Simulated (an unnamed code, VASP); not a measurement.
# Cu2O (Cuprite): VASP beside the unnamed code, part 2 of 3

Aim: how closely do two programs agree when they are given the same cell, functional and k mesh? The cell is taken from a series of runs on this material, whose earlier steps may have relaxed, scaled, displaced or heated it; both programs get it as it stands.

VASP 6.6.1 and the unnamed code.

So far: Starting point; the unnamed code: zone-centre phonons, PBEsol.

## Step 3: VASP: zone-centre phonons, PBEsol

Level of this step: PBEsol, no spin polarisation; plane waves and PAW (O, Cu) (VASP).

The same cell, functional and mesh now go to VASP, with its own data sets.

Lines of VASP's logs that name or quote its potential files are left out.

The input, INCAR:

```
SYSTEM = Cu2O
PREC = Accurate
ENCUT = 600
EDIFF = 1E-08
NELM = 120
ISMEAR = 0
SIGMA = 0.01
LREAL = .FALSE.
ALGO = Normal
GGA = PS
NBANDS = 34
LASPH = .TRUE.
LORBIT = 11
LWAVE = .FALSE.
LCHARG = .FALSE.
ISIF = 2
IBRION = 8
LEPSILON = .TRUE.
GGA_COMPAT = .FALSE.
EFERMI = MIDGAP
KPAR = 2
```

The input, POSCAR:

```
Cu2O
1.0
    4.1063506576      0.0000000000      0.0000000000
    0.0000000000      4.1063506576      0.0000000000
    0.0000000000      0.0000000000      4.1063506576
O Cu
2 4
Direct
    0.0000000000      0.0000000000      0.0000000000
    0.5000000000      0.5000000000      0.5000000000
    0.2500000000      0.2500000000      0.2500000000
    0.2500000000      0.7500000000      0.7500000000
    0.7500000000      0.7500000000      0.2500000000
    0.7500000000      0.2500000000      0.7500000000
```

The input, KPOINTS:

```
Automatic mesh
0
Gamma
8 8 8
0 0 0
```

The projector-augmented-wave data sets are O and Cu (PBE family, release 64).

On the command line:

```
$ mpirun -np 2 vasp_std
```

The log of the run:

```text
[banner, memory and clock lines left out]
running    2 mpi-ranks, on    1 nodes
 distrk:  each k-point on    1 cores,    2 groups
 distr:  one band on    1 cores,    1 groups

 POSCAR found type information on POSCAR O Cu
 POSCAR found :  2 types and       6 ions
|                                                                             |
|               ----> ADVICE to this user running VASP <----                  |
|                                                                             |
|     You enforced a specific xc type in the INCAR file but a different       |
|     [... a line on the potential file left out ...]
|     I HOPE YOU KNOW WHAT YOU ARE DOING!                                     |
|                                                                             |

 LDA part: xc-table for (Slater+PW92), standard interpolation
 POSCAR, INCAR and KPOINTS ok, starting setup
 FFT: planning ... GRIDC
 FFT: planning ... GRID_SOFT
 FFT: planning ... GRID
 WAVECAR not read
 entering main loop
       N       E                     dE             d eps       ncg     rms          rms(c)
DAV:   1     0.563736203295E+03    0.56374E+03   -0.28079E+04  2388   0.300E+03
DAV:   2     0.635598873655E+02   -0.50018E+03   -0.48430E+03  2398   0.518E+02
DAV:   3    -0.295875625352E+02   -0.93147E+02   -0.89415E+02  3192   0.245E+02
DAV:   4    -0.362124773122E+02   -0.66249E+01   -0.65221E+01  3610   0.715E+01
DAV:   5    -0.362944641417E+02   -0.81987E-01   -0.81865E-01  3320   0.971E+00    0.198E+01
DAV:   6    -0.331376639756E+02    0.31568E+01   -0.67859E+01  3110   0.164E+02    0.125E+01
DAV:   7    -0.296572784249E+02    0.34804E+01   -0.16285E+01  3070   0.985E+01    0.319E+00
DAV:   8    -0.297364691216E+02   -0.79191E-01   -0.17337E+00  3338   0.894E+00    0.172E+00
DAV:   9    -0.297010138013E+02    0.35455E-01   -0.72854E-02  3412   0.399E+00    0.639E-01
DAV:  10    -0.296949052576E+02    0.61085E-02   -0.41261E-02  3264   0.355E+00    0.273E-01
DAV:  11    -0.296935596128E+02    0.13456E-02   -0.70251E-03  3808   0.114E+00    0.621E-02
DAV:  12    -0.296935200116E+02    0.39601E-04   -0.83545E-04  3082   0.295E-01    0.274E-02
DAV:  13    -0.296935232215E+02   -0.32100E-05   -0.19031E-04  3158   0.192E-01    0.142E-02
DAV:  14    -0.296935202142E+02    0.30074E-05   -0.20188E-05  3292   0.972E-02    0.423E-03
DAV:  15    -0.296935200161E+02    0.19812E-06   -0.10560E-06  3536   0.149E-02    0.248E-03
DAV:  16    -0.296935199831E+02    0.32965E-07   -0.48311E-07  3228   0.541E-03    0.201E-04
DAV:  17    -0.296935199851E+02   -0.20473E-08   -0.36047E-08  2098   0.203E-03
   1 F= -.29693520E+02 E0= -.29693520E+02  d E =0.000000E+00
 Linear response reoptimize wavefunctions to high precision
DAV:   1    -0.296935200032E+02   -0.18069E-07   -0.10444E-08  1862   0.122E-03
DAV:   2    -0.296935200033E+02   -0.95497E-10   -0.95605E-10  1336   0.274E-04
 Linear response G [H, r] |phi>, progress :
  Direction:   1
       N       E                     dE             d eps       ncg     rms
RMM:   1    -0.159063543700E+03   -0.15906E+03   -0.60852E+02  3410   0.458E+02
RMM:   2    -0.153841114332E+03    0.52224E+01   -0.22241E+01  2963   0.887E+01
RMM:   3    -0.158866453525E+03   -0.50253E+01   -0.20588E+01  3667   0.337E+01
RMM:   4    -0.159460164057E+03   -0.59371E+00   -0.16143E+00  3573   0.704E+00
RMM:   5    -0.159499247321E+03   -0.39083E-01   -0.17308E-01  3765   0.211E+00
RMM:   6    -0.159503519450E+03   -0.42721E-02   -0.19152E-02  3848   0.576E-01
RMM:   7    -0.159504298534E+03   -0.77908E-03   -0.29852E-03  3802   0.187E-01
RMM:   8    -0.159504384655E+03   -0.86121E-04   -0.54519E-04  3854   0.698E-02
RMM:   9    -0.159504405749E+03   -0.21094E-04   -0.26943E-04  3814   0.333E-02
RMM:  10    -0.159504411786E+03   -0.60371E-05   -0.24983E-04  3813   0.212E-02
RMM:  11    -0.159504412856E+03   -0.10702E-05   -0.24551E-04  3633   0.189E-02
RMM:  12    -0.159504412692E+03    0.16397E-06   -0.24120E-04  3278   0.175E-02
RMM:  13    -0.159504412870E+03   -0.17792E-06   -0.24238E-04  3116   0.175E-02
RMM:  14    -0.159504412937E+03   -0.66638E-07   -0.24288E-04  3066   0.175E-02
 Linear response G [H, r] |phi>, progress :
  Direction:   2
       N       E                     dE             d eps       ncg     rms
RMM:   1    -0.158778619462E+03   -0.15878E+03   -0.60219E+02  3487   0.457E+02
RMM:   2    -0.156583131239E+03    0.21955E+01   -0.22944E+01  2946   0.858E+01
RMM:   3    -0.161269801590E+03   -0.46867E+01   -0.19978E+01  3707   0.334E+01
RMM:   4    -0.161874969899E+03   -0.60517E+00   -0.15233E+00  3541   0.709E+00
RMM:   5    -0.161914208687E+03   -0.39239E-01   -0.18179E-01  3785   0.234E+00
RMM:   6    -0.161918529147E+03   -0.43205E-02   -0.19469E-02  3902   0.611E-01
RMM:   7    -0.161919302422E+03   -0.77328E-03   -0.30967E-03  3926   0.199E-01
[...]
RMM:   8    -0.289558913757E+01   -0.37499E-04   -0.50290E-05  3414   0.263E-02
RMM:   9    -0.289559190379E+01   -0.27662E-05   -0.71826E-06  3341   0.777E-03
RMM:  10    -0.289559211003E+01   -0.20625E-06   -0.15249E-06  3198   0.257E-03
RMM:  11    -0.289559213313E+01   -0.23097E-07   -0.11604E-06  2823   0.129E-03
RMM:  12    -0.289559213544E+01   -0.23069E-08   -0.11109E-06  2489   0.989E-04
RMM:  13    -0.289559213912E+01   -0.36865E-08   -0.11406E-06  2190   0.952E-04
[...]
RMM:  10    -0.228041168138E+01    0.84957E-04   -0.28810E-06  8003   0.880E-03    0.132E-03
RMM:  11    -0.228042976532E+01   -0.18084E-04   -0.14377E-06  8233   0.302E-03    0.504E-04
RMM:  12    -0.228042960248E+01    0.16284E-06   -0.15653E-06  8170   0.166E-03    0.963E-05
RMM:  13    -0.228043416271E+01   -0.45602E-05   -0.13111E-06  8436   0.119E-03    0.296E-05
RMM:  14    -0.228043443016E+01   -0.26745E-06   -0.13873E-06  7549   0.109E-03    0.146E-05
RMM:  15    -0.228043443211E+01   -0.19560E-08   -0.13967E-06  5030   0.106E-03    0.739E-06
 change of polarisation eV/A/(eV/A) component  2 :    -0.399     4.424    -0.329
 dielectric tensor                  component  2 :    -1.044    12.561    -0.861
 Linear response to external field, progress :
  Direction:   3
       N       E                     dE             d eps       ncg     rms          rms(c)
RMM:   1    -0.106219146207E+01   -0.10622E+01   -0.59057E+00  5618   0.353E+01
RMM:   2    -0.200056560408E+01   -0.93837E+00    0.21750E+00  6349   0.725E+00    0.150E+00
RMM:   3    -0.218986919353E+01   -0.18930E+00    0.37265E-01  6587   0.369E+00    0.862E-01
RMM:   4    -0.227225642225E+01   -0.82387E-01   -0.30892E-02  7397   0.228E+00    0.100E-01
RMM:   5    -0.227580206942E+01   -0.35456E-02    0.17574E-04  7373   0.940E-01    0.729E-02
RMM:   6    -0.227843387910E+01   -0.26318E-02   -0.52973E-04  6916   0.443E-01    0.313E-02
RMM:   7    -0.228022594347E+01   -0.17921E-02   -0.37808E-04  6892   0.224E-01    0.954E-03
RMM:   8    -0.228034468956E+01   -0.11875E-03   -0.27101E-04  8080   0.981E-02    0.777E-03
RMM:   9    -0.228049520101E+01   -0.15051E-03   -0.23474E-05  8068   0.244E-02    0.196E-03
RMM:  10    -0.228041053750E+01    0.84664E-04   -0.22765E-06  8008   0.887E-03    0.132E-03
RMM:  11    -0.228042871486E+01   -0.18177E-04   -0.10311E-06  8216   0.302E-03    0.510E-04
RMM:  12    -0.228042796709E+01    0.74777E-06   -0.10627E-06  8206   0.166E-03    0.102E-04
RMM:  13    -0.228043284698E+01   -0.48799E-05   -0.98345E-07  8418   0.120E-03    0.294E-05
RMM:  14    -0.228043300110E+01   -0.15412E-06   -0.99315E-07  7588   0.110E-03    0.156E-05
RMM:  15    -0.228043301851E+01   -0.17410E-07   -0.98876E-07  5056   0.106E-03    0.760E-06
 change of polarisation eV/A/(eV/A) component  3 :    -0.326    -0.403     4.424
 dielectric tensor                  component  3 :    -0.852    -1.052    12.561
 Linear response DOF=           2
 Linear response progress:
  Degree of freedom:   1/  2
       N       E                     dE             d eps       ncg     rms          rms(c)
RMM:   1    -0.411721596834E+00   -0.41172E+00    0.86295E-02 14750   0.554E+00
RMM:   2    -0.362545580134E+00    0.49176E-01   -0.29636E-02  8403   0.214E+00    0.153E-01
RMM:   3    -0.365171298866E+00   -0.26257E-02   -0.10475E-02 10547   0.649E-01    0.727E-02
RMM:   4    -0.365861148110E+00   -0.68985E-03   -0.10087E-03  8918   0.348E-01    0.879E-02
RMM:   5    -0.366531950934E+00   -0.67080E-03   -0.31845E-04  8931   0.196E-01    0.185E-02
RMM:   6    -0.366612723820E+00   -0.80773E-04   -0.12699E-04 11527   0.644E-02    0.734E-03
RMM:   7    -0.366559825277E+00    0.52899E-04   -0.48753E-06 10174   0.158E-02    0.458E-03
RMM:   8    -0.366565690144E+00   -0.58649E-05   -0.10600E-06 11513   0.754E-03    0.867E-04
RMM:   9    -0.366562726968E+00    0.29632E-05   -0.12116E-07 11133   0.231E-03    0.344E-04
RMM:  10    -0.366559283875E+00    0.34431E-05    0.14348E-07 11383   0.137E-03    0.129E-04
RMM:  11    -0.366559941506E+00   -0.65763E-06    0.56736E-08 10041   0.682E-04    0.539E-05
RMM:  12    -0.366560539559E+00   -0.59805E-06    0.18048E-07 11894   0.550E-04    0.274E-05
RMM:  13    -0.366560598416E+00   -0.58856E-07    0.19176E-07 10698   0.440E-04    0.163E-05
RMM:  14    -0.366560510786E+00    0.87630E-07    0.17070E-07 12519   0.417E-04    0.399E-06
RMM:  15    -0.366560449872E+00    0.60914E-07    0.19352E-07 12113   0.411E-04    0.127E-06
RMM:  16    -0.366560464546E+00   -0.14674E-07    0.17381E-07 13119   0.401E-04    0.264E-07
RMM:  17    -0.366560464177E+00    0.36850E-09    0.17673E-07 11225   0.402E-04    0.701E-08
 first order change of Fermi-energy   0.84016E-04
 force on displaced ion       1 direction 1 : -23.727  -0.000  -0.000
 Born effective charge ion    1 direction 1 :  -1.872   0.000   0.000
 Linear response progress:
  Degree of freedom:   2/  2
       N       E                     dE             d eps       ncg     rms          rms(c)
RMM:   1    -0.250330016988E+00   -0.25033E+00   -0.38707E-01 15996   0.781E+00
RMM:   2    -0.243167024085E+00    0.71630E-02   -0.13743E-02 12818   0.149E+00    0.170E-01
RMM:   3    -0.243802512735E+00   -0.63549E-03   -0.39647E-03 15406   0.420E-01    0.109E-01
RMM:   4    -0.244211783407E+00   -0.40927E-03   -0.47577E-04 15380   0.154E-01    0.143E-02
RMM:   5    -0.244162241726E+00    0.49542E-04    0.31514E-06 15705   0.329E-02    0.722E-03
RMM:   6    -0.244176774739E+00   -0.14533E-04   -0.64326E-06 13789   0.114E-02    0.276E-03
RMM:   7    -0.244173967686E+00    0.28071E-05    0.64410E-07 13381   0.907E-03    0.135E-03
RMM:   8    -0.244170602277E+00    0.33654E-05   -0.60195E-07 14948   0.444E-03    0.440E-04
RMM:   9    -0.244166313908E+00    0.42884E-05   -0.18217E-07 16223   0.172E-03    0.258E-04
RMM:  10    -0.244165026859E+00    0.12870E-05    0.52903E-07 14502   0.590E-04    0.852E-05
RMM:  11    -0.244164954737E+00    0.72122E-07    0.36124E-07 15285   0.464E-04    0.510E-05
RMM:  12    -0.244164865850E+00    0.88886E-07    0.10220E-07 14895   0.343E-04    0.286E-05
RMM:  13    -0.244164809084E+00    0.56767E-07    0.10914E-07 16939   0.288E-04    0.158E-05
RMM:  14    -0.244164756913E+00    0.52170E-07    0.90508E-08 17711   0.277E-04    0.442E-06
RMM:  15    -0.244164797663E+00   -0.40750E-07    0.21653E-07 16951   0.259E-04    0.169E-06
RMM:  16    -0.244164791551E+00    0.61118E-08    0.22026E-07 18604   0.255E-04    0.839E-07
RMM:  17    -0.244164788535E+00    0.30161E-08    0.22329E-07 15835   0.252E-04    0.323E-07
RMM:  18    -0.244164785881E+00    0.26547E-08    0.24468E-07 15939   0.252E-04    0.142E-07
RMM:  19    -0.244164788833E+00   -0.29522E-08    0.22293E-07 12036   0.251E-04    0.390E-08
 first order change of Fermi-energy   0.51523E-04
 force on displaced ion       3 direction 1 : -13.414 -12.080 -12.080
 Born effective charge ion    3 direction 1 :   0.928   0.353   0.353
 Born effective charges drift removed
 Linear response finished
```

## Correction: too coarse a k mesh for the dielectric tensor

The dielectric tensor of VASP's phonon run in step 3 comes from a 8×8×8 mesh. It converges far more slowly with the k mesh than the energy does, because the transitions with the least energy weigh most and often lie in a small part of the zone. VASP doesn't warn of that, so only denser meshes can show it.

The rerun has a denser mesh (without the modes, to save time). Changes to INCAR:

```diff
-IBRION = 8
-KPAR = 2
```

KPOINTS:

```
Automatic mesh
0
Gamma
32 32 32
0 0 0
```

VASP rounds the bands to 40 for these ranks. The runs side by side:

| run | k mesh | ε∞ xx |
| --- | --- | --- |
| first run | 8×8×8 | 12.561 |
| the same again | 8×8×8 | 12.561 |
| test | 12×12×12 | 11.345 |
| test | 16×16×16 | 11.028 |
| test | 24×24×24 | 10.893 |
| rerun | 32×32×32 | 10.876 |

The last step of the series changes these results by at most 0.017 in ε∞, which is about how well the rerun is converged in this setting. The first run was on 2 MPI ranks of Intel Xeon Platinum 8375C at 2.90GHz (Ice Lake), shared host. The new runs used another build of VASP 6.6.1, and the rerun was on 8 MPI ranks of AMD EPYC (Zen 4) in a virtual machine, shared host.

ε∞ xx goes from 12.561 to 10.876 (-13.4 %). These values supersede the first ones. Other numbers and conclusions above still rest on the first settings, and may be off too.

[end of part 2 of 3]

[Lines on the potential files, build, host, timing and source positions are cut from VASP's logs without a mark.]

[Logs are printed without paths, hosts, clocks, repeated set-up lines and the standing remarks that a program may print on its own settings, such as how far it seeks lower states.]

[Hosts, paths, dates, database ids (printed as entryN), source tags and the programs' standing remarks are cut or masked in the printed files.]

[VASP runs that did not converge can be left out without a line of their own.]
